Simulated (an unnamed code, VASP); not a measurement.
# Cross-check of InTe between VASP and the unnamed code, part 2 of 2

Wanted: the spread between two codes on one cell, functional and k mesh. The cell is taken from a series of runs on this material, whose earlier steps may have relaxed, scaled, displaced or heated it; both programs get it as it stands.

VASP 6.6.1 and the unnamed code.

So far: Starting point; the unnamed code: zone-centre phonons, PBE; VASP: zone-centre phonons, PBE.

## (3) VASP: zone-centre phonons, PBE (continued)

Level of this step: PBE; plane waves and PAW (In_d, Te) (VASP).

Numbers of over 12 decimals in the logs are rounded to 6 here.

From OUTCAR (step 3):

```text
ion  position               nearest neighbor table
   1  0.331  0.663  0.360-   2 2.82   3 2.86   3 2.87   3 2.87
   2  0.331  0.663  0.278-   1 2.82   4 2.86   4 2.87   4 2.87
   3  0.669  0.337  0.401-   1 2.86   1 2.87   1 2.87
   4  0.669  0.337  0.237-   2 2.86   2 2.87   2 2.87

  LATTYP: Found a base centered orthorhombic cell.
 ALAT       =     4.3832393420
 B/A-ratio  =     1.6800892834
 C/A-ratio  =     7.8708930332

 Subroutine GETGRP returns: Found  4 space group operations
 (whereof  2 operations were pure point group operations)

The static configuration has the point symmetry C_1h.
 The point group associated with its full space group is C_2v.

 Found     25 irreducible k-points:

   k-points           NKPTS =     25   k-points in BZ     NKDIM =     25   number of bands    NBANDS=     25

   dimension x,y,z NGX =    32 NGY =   32 NGZ =  252
   dimension x,y,z NGXF=    64 NGYF=   64 NGZF=  504

   ENCUT  =  500.0 eV  36.75 Ry    6.06 a.u.   7.99  7.81 62.90*2*pi/ulx,y,z

   NELECT =      38.0000    total number of electrons

 k-points in reciprocal lattice and weights: Automatic mesh
   0.00000000  0.00000000  0.00000000       0.012
   0.11111111  0.00000000  0.00000000       0.049
   0.22222222  0.00000000  0.00000000       0.049
   0.33333333  0.00000000  0.00000000       0.049
   0.44444444  0.00000000  0.00000000       0.049
   0.00000000  0.11111111  0.00000000       0.025
   0.11111111  0.11111111  0.00000000       0.049
   0.22222222  0.11111111  0.00000000       0.049
   0.33333333  0.11111111  0.00000000       0.049
[...]
0.00000000  0.44444444  0.00000000       0.025
   0.11111111  0.44444444  0.00000000       0.025

 dipolmoment           0.000000      0.000000      0.000001 electrons x Angstroem

 average (electrostatic) potential at core
       1-103.7285       2-103.7285       3 -96.5741       4 -96.5741

  Total        0.3621539      1.3285906      0.0192991      0.0000000      0.0000000      0.0000000
  in kB        1.0420578      3.8228726      0.0555312      0.0000000      0.0000000      0.0000000
  external PRESSURE =       1.6401539 kB  Pullay stress =       0.0000000 kB

  energy-cutoff  :      500.00
  volume of cell :      556.82
      direct lattice vectors                 reciprocal lattice vectors
     4.383239342  0.000000000  0.000000000     0.228141774  0.135791458  0.000000000
    -2.191619671  3.682116722  0.000000000     0.000000000  0.271582917  0.000000000
     0.000000000  0.000000000 34.500008000     0.000000000  0.000000000  0.028985501

 POSITION                                       TOTAL-FORCE (eV/Angst)
 -----------------------------------------------------------------------------------
      0.00000      2.44058     12.40887         0.000000     -0.000193     -0.010338
      0.00000      2.44058      9.59113         0.000000     -0.000193      0.010338
      2.19162      1.24153     13.82676        -0.000000      0.000193      0.012417
      2.19162      1.24153      8.17324        -0.000000      0.000193     -0.012417
 -----------------------------------------------------------------------------------
    total drift:                                0.000001     -0.000959      0.000024

 Eigenvectors and eigenvalues of the dynamical matrix
 ----------------------------------------------------

   1 f  =    5.943089 THz    37.341528 2PiTHz  198.240102 cm-1    24.578629 meV
             X         Y         Z           dx          dy          dz
      0.000000  2.440583 12.408870     0.000000    0.012640    0.648614
      0.000000  2.440583  9.591130     0.000000    0.012640   -0.648614
      2.191620  1.241534 13.826756    -0.000000   -0.012665   -0.281034
      2.191620  1.241534  8.173244    -0.000000   -0.012665    0.281034

   2 f  =    4.425491 THz    27.806181 2PiTHz  147.618496 cm-1    18.302353 meV
             X         Y         Z           dx          dy          dz
      0.000000  2.440583 12.408870     0.000000    0.055133    0.190281
      0.000000  2.440583  9.591130     0.000000   -0.055133    0.190281
      2.191620  1.241534 13.826756    -0.000000   -0.056555   -0.676428
      2.191620  1.241534  8.173244    -0.000000    0.056555   -0.676428

   3 f  =    4.135365 THz    25.983265 2PiTHz  137.940931 cm-1    17.102488 meV
             X         Y         Z           dx          dy          dz
      0.000000  2.440583 12.408870     0.000000   -0.513737    0.020819
      0.000000  2.440583  9.591130     0.000000   -0.513737   -0.020819
      2.191620  1.241534 13.826756    -0.000000    0.485419    0.003068
      2.191620  1.241534  8.173244    -0.000000    0.485419   -0.003068

   4 f  =    4.118389 THz    25.876604 2PiTHz  137.374683 cm-1    17.032282 meV
             X         Y         Z           dx          dy          dz
      0.000000  2.440583 12.408870    -0.513560   -0.000000    0.000000
      0.000000  2.440583  9.591130    -0.513560   -0.000000   -0.000000
      2.191620  1.241534 13.826756     0.486061    0.000000   -0.000000
      2.191620  1.241534  8.173244     0.486061    0.000000   -0.000000

   5 f  =    4.012255 THz    25.209740 2PiTHz  133.834412 cm-1    16.593345 meV
             X         Y         Z           dx          dy          dz
      0.000000  2.440583 12.408870     0.000000    0.506941   -0.015322
      0.000000  2.440583  9.591130    -0.000000   -0.506941   -0.015322
      2.191620  1.241534 13.826756    -0.000000   -0.486560    0.077689
      2.191620  1.241534  8.173244     0.000000    0.486560    0.077689

   6 f  =    3.983470 THz    25.028881 2PiTHz  132.874263 cm-1    16.474302 meV
             X         Y         Z           dx          dy          dz
      0.000000  2.440583 12.408870     0.507550   -0.000000    0.000000
      0.000000  2.440583  9.591130    -0.507550    0.000000   -0.000000
      2.191620  1.241534 13.826756    -0.492334    0.000000   -0.000000
      2.191620  1.241534  8.173244     0.492334   -0.000000   -0.000000

   7 f  =    2.430351 THz    15.270345 2PiTHz   81.067779 cm-1    10.051119 meV
             X         Y         Z           dx          dy          dz
      0.000000  2.440583 12.408870     0.000000   -0.006838   -0.280829
      0.000000  2.440583  9.591130    -0.000000   -0.006838    0.280829
      2.191620  1.241534 13.826756     0.000000    0.008908   -0.648852
      2.191620  1.241534  8.173244    -0.000000    0.008908    0.648852

   8 f  =    0.968366 THz     6.084421 2PiTHz   32.301202 cm-1     4.004837 meV
             X         Y         Z           dx          dy          dz
      0.000000  2.440583 12.408870     0.492334   -0.000000    0.000000
      0.000000  2.440583  9.591130    -0.492334    0.000000   -0.000000
      2.191620  1.241534 13.826756     0.507550   -0.000000    0.000000
      2.191620  1.241534  8.173244    -0.507550    0.000000   -0.000000

   9 f  =    0.953369 THz     5.990194 2PiTHz   31.800966 cm-1     3.942816 meV
             X         Y         Z           dx          dy          dz
      0.000000  2.440583 12.408870    -0.000000   -0.489867    0.004121
      0.000000  2.440583  9.591130     0.000000    0.489867    0.004121
      2.191620  1.241534 13.826756    -0.000000   -0.509900    0.003863
      2.191620  1.241534  8.173244     0.000000    0.509900    0.003863

  10 f/i=    0.004658 THz     0.029270 2PiTHz    0.155388 cm-1     0.019266 meV
             X         Y         Z           dx          dy          dz
      0.000000  2.440583 12.408870     0.486061   -0.000000   -0.000000
      0.000000  2.440583  9.591130     0.486061   -0.000000    0.000000
      2.191620  1.241534 13.826756     0.513560   -0.000000   -0.000000
      2.191620  1.241534  8.173244     0.513560   -0.000000    0.000000

  11 f/i=    0.010919 THz     0.068608 2PiTHz    0.364226 cm-1     0.045158 meV
             X         Y         Z           dx          dy          dz
      0.000000  2.440583 12.408870     0.000000    0.485662    0.001187
      0.000000  2.440583  9.591130     0.000000    0.485662   -0.001187
      2.191620  1.241534 13.826756     0.000000    0.513935    0.001424
      2.191620  1.241534  8.173244     0.000000    0.513935   -0.001424

  12 f/i=    2.640773 THz    16.592468 2PiTHz   88.086716 cm-1    10.921356 meV
             X         Y         Z           dx          dy          dz
      0.000000  2.440583 12.408870    -0.000000   -0.001035    0.680839
      0.000000  2.440583  9.591130    -0.000000    0.001035    0.680839
      2.191620  1.241534 13.826756    -0.000000    0.007942    0.190773
      2.191620  1.241534  8.173244    -0.000000   -0.007942    0.190773

 ELASTIC MODULI CONTR FROM IONIC RELAXATION (kBar)
 Direction    XX          YY          ZZ          XY          YZ          ZX
 --------------------------------------------------------------------------------
 XX        -182.3093   -141.9249   -266.2852      0.0000      0.0000      0.0000
 YY        -141.9249   -181.9687   -264.1865      0.0000      0.0000      0.0000
 ZZ        -266.2852   -264.1865   -488.3200      0.0000      0.0000      0.0000
 XY           0.0000      0.0000      0.0000    -14.8844      0.0000      0.0000
 YZ           0.0000      0.0000      0.0000      0.0000    -40.8674     -0.0000
 ZX           0.0000      0.0000      0.0000      0.0000     -0.0000    -82.5350
 --------------------------------------------------------------------------------

 vacuum level on the upper side and lower side of the slab         2.441         2.441
```

The gap is read on the k-mesh alone, so it is an upper bound where the band edges lie off the mesh. Energies printed during the response cycles are not total energies of the cell.

## (4) Differences

Known differences besides the potentials themselves: fixed occupations in the unnamed code, narrow Gaussian smearing in VASP; the unnamed code cuts the interaction across the vacuum, VASP repeats the sheet with a dipole correction (LDIPOL); the data sets hold 58 valence electrons in the unnamed code (on its PAW soft_1 files) and 38 in VASP; the cutoff is 420 eV in the unnamed code and 500 eV in VASP. Total energies have different zeros and are not compared.

Both answers:

```
                              quantity  unnamed  VASP  difference
frequency 1 of the sorted lists (cm⁻¹)     0.0  -88.1       +88.1
```

That frequency is where the two lists differ most. Here are all the zone-centre modes by rising frequency (cm⁻¹; imaginary ones negative). Three are rigid translations and should lie at zero:

```
program                                                                          modes
 unnamed     0.0, 0.0, 0.0, 30.9, 31.6, 80.9, 132.5, 133.5, 137.0, 137.6, 157.7, 198.2
   VASP  -88.1, -0.4, -0.2, 31.8, 32.3, 81.1, 132.9, 133.8, 137.4, 137.9, 147.6, 198.2
```

Not compared: the zone-centre modes one by one (VASP has an acoustic mode far from zero). Where the cell holds vacuum, a pressure given here is an average over it and none of the material.

## (5) Results

| Property | Result |
| --- | --- |
| difference in frequency 1 of the sorted lists (zone-centre phonons, PBE) | 88 cm⁻¹ |

The difference in frequency 1 of the sorted lists is 88 cm⁻¹ (zone-centre phonons, PBE). The data sets hold unlike numbers of valence electrons (58 in the unnamed code and 38 in VASP), so part of the differences may come from the potentials. What causes the difference of the zone-centre phonons, PBE pair stays open here. Such differences can come from data sets, numerical settings and the points named under the comparisons, not from the functional's error against experiment.

## A fault in the set-up: the dipole correction in a response run

The input of VASP's phonon run of InTe at PBE combines linear response (IBRION = 8) with the dipole correction (LDIPOL). VASP doesn't warn of that, but in this version the combination can spoil the modes that move atoms along the normal. The modes show it: a free slab can be moved in any direction at no cost, so three of them must be zero, yet only two lie within 10 cm⁻¹ of zero.

The rerun leaves the dipole correction out. Changes to INCAR:

```diff
-LDIPOL = .TRUE.
-IDIPOL = 3
-DIPOL = 0.5 0.5 0.319
-LVHAR = .TRUE.
-KPAR = 2
+KPAR = 8
```

KPAR shares the k points among the ranks. The runs of the test:

| run | LDIPOL |
| --- | --- |
| first run | on |
| rerun | off |
| finite displacements | on |

The modes in cm⁻¹, with imaginary ones negative and each column sorted, so that a row need not be the same vibration throughout:

| no. | first run | rerun | finite displacements | unnamed code, unchanged |
| --- | --- | --- | --- | --- |
| 1 | -88.1 | -0.7 | -0.4 | 0.0 |
| 2 | -0.4 | -0.4 | -0.2 | 0.0 |
| 3 | -0.2 | -0.2 | -0.1 | 0.0 |
| 4 | 31.8 | 31.9 | 31.5 | 30.9 |
| 5 | 32.3 | 32.3 | 31.9 | 31.6 |
| 6 | 81.1 | 81.0 | 80.9 | 80.9 |
| 7 | 132.9 | 132.9 | 132.7 | 132.5 |
| 8 | 133.8 | 133.9 | 133.8 | 133.5 |
| 9 | 137.4 | 137.4 | 137.3 | 137.0 |
| 10 | 137.9 | 138.0 | 137.9 | 137.6 |
| 11 | 147.6 | 157.8 | 158.0 | 157.7 |
| 12 | 198.2 | 198.4 | 198.4 | 198.2 |

Finite displacements (IBRION = 6) are an independent check, and do work with the dipole correction. Row by row, the rerun and that check differ by at most 0.5 cm⁻¹. Differences are taken before rounding. The first run was on 2 MPI ranks of Intel Xeon Platinum 8488C (Sapphire Rapids), shared host. The new runs used another build of VASP 6.6.1, on 8 MPI ranks of AMD EPYC (Zen 3) in a virtual machine, shared host.

Row by row, the first run and the rerun differ most at no. 1 (-88.1 against -0.7 cm⁻¹) and no. 11 (147.6 against 157.8 cm⁻¹). Row by row, the rerun and the unnamed code differ by at most 1.0 cm⁻¹. The new values replace the first ones. The other numbers above are still those of the first settings.

[Lines on the potential files, build, host, timing and source positions are cut from VASP's logs without a mark.]

[Logs are printed without paths, hosts, clocks, repeated set-up lines and the standing remarks that a program may print on its own settings, such as how far it seeks lower states.]

[Hosts, paths, dates, database ids (printed as entryN), source tags and the programs' standing remarks are cut or masked in the printed files.]

[VASP runs that did not converge can be left out without a line of their own.]
